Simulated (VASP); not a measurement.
Here is a VASP 6.6.1 calculation.

File INCAR:

```
SYSTEM = Al8HRu8
PREC = Accurate ; ENCUT = 520
EDIFF = 1E-6 ; ISMEAR = -1
SIGMA = 1.0 ; LREAL = Auto
LASPH = .TRUE. ; NELM = 80
ALGO = Normal ; ISIF = 2
LWAVE = .FALSE. ; LCHARG = .TRUE.
GGA = PE ; LELF = .TRUE.
LVHAR = .TRUE. ; NBANDS = 82
```

File KPOINTS:

```
Automatic mesh
0
G
  3 3 3
  0 0 0
```

Contents of POSCAR:

```
Al8HRu8
1.0
    6.1881700300      0.0000000000      0.0000000000
    0.0000000000      6.1881700300      0.0000000000
    0.0000000000      0.0000000000      6.1881700300
Al Ru H
8 8 1
Direct
    0.0157747766     -0.0041553480     -0.0109972738
    0.0155831206     -0.0041042828      0.5113411533
    0.0107351607      0.4975013591     -0.0026946577
    0.0106918523      0.4975039446      0.5032204973
    0.5065345627     -0.0021694620     -0.0006509194
    0.5066321683     -0.0021592813      0.5011436313
    0.5051391582      0.4974278317     -0.0031122286
    0.5051485310      0.4974271853      0.5036671560
    0.2573001376      0.2470276338      0.2502854628
    0.2599829986      0.2482152224      0.7502474847
    0.2586401137      0.7477574109      0.2502896644
    0.2615728062      0.7448043570      0.7502245377
    0.7534225752      0.2644411825      0.2502895028
    0.7584098332      0.2464521810      0.7502696237
    0.7560490383      0.7366977601      0.2502765749
    0.7580565785      0.7484068760      0.7502628366
   -0.1549968723      0.0022229512      0.2494708440
```

Potentials or basis: VASP PAW PBE potentials, release 64 (Al, Ru_pv, H).

Command:

```bash
$ cat potpaw_PBE.64/Al/POTCAR potpaw_PBE.64/Ru_pv/POTCAR potpaw_PBE.64/H/POTCAR > POTCAR
$ mpirun -np 1 vasp_std > vasp.out
```

**Question.** Predict the pressure.

**Answer.** 1.5 GPa.

**Question.** Predict the largest force.

**Answer.** 0.102 eV/Å.

Stress tensor (GPa, compression positive):
```
 1.28 -0.12 -0.01
-0.12  1.96  0.00
-0.01  0.00  1.36
```

Caveat: the highest band isn't always empty, so the run may have too few bands; so wide a smearing shifts energies and pressures.

Run time: the PBE single point behind this (17 atoms in its input) took 7.4 min of wall time on one MPI rank of Intel Xeon Platinum 8488C (Sapphire Rapids). The host was shared, so the time is rough.

Follow-up:

There is a warning in the output of the VASP run above:

```
Your highest band is occupied at some k-points! Unless you are
performing a calculation for an insulator or semiconductor, without
unoccupied bands, you have included TOO FEW BANDS!! Please increase
the parameter NBANDS in file INCAR to ensure that the highest band
is unoccupied at all k-points. It is always recommended to include
a few unoccupied bands to accelerate the convergence of
molecular-dynamics runs (even for insulators or semiconductors),
since the presence of unoccupied bands improves wavefunction
prediction and helps to suppress 'band-crossings'.
```

With 82 bands the highest one wasn't always empty. A run without an empty band can't tell whether further states should be occupied, and if they should, its results are off.

The run was repeated with this line in the INCAR, all else as before:

```
NBANDS = 115
```

The warning no longer appears.

|  | first run | second run |
| --- | --- | --- |
| energy per atom, σ → 0 (eV) | -6.9040 | -6.8793 |
| pressure (GPa) | 1.53 | 2.30 |
| largest force on an atom (eV/Å) | 0.102 | 0.096 |

With the change the energy per atom rises by 0.0247 eV and the pressure rises by 0.77 GPa. As far as this setting goes, the second run's values are the better ones. The other settings and the input cell are as before, and weren't tested.

Both runs used VASP 6.6.1, the later one in a build with local bug fixes that don't change this comparison. The second took 9.5 min on one core of an Intel Xeon 6975P-C, on a shared host.
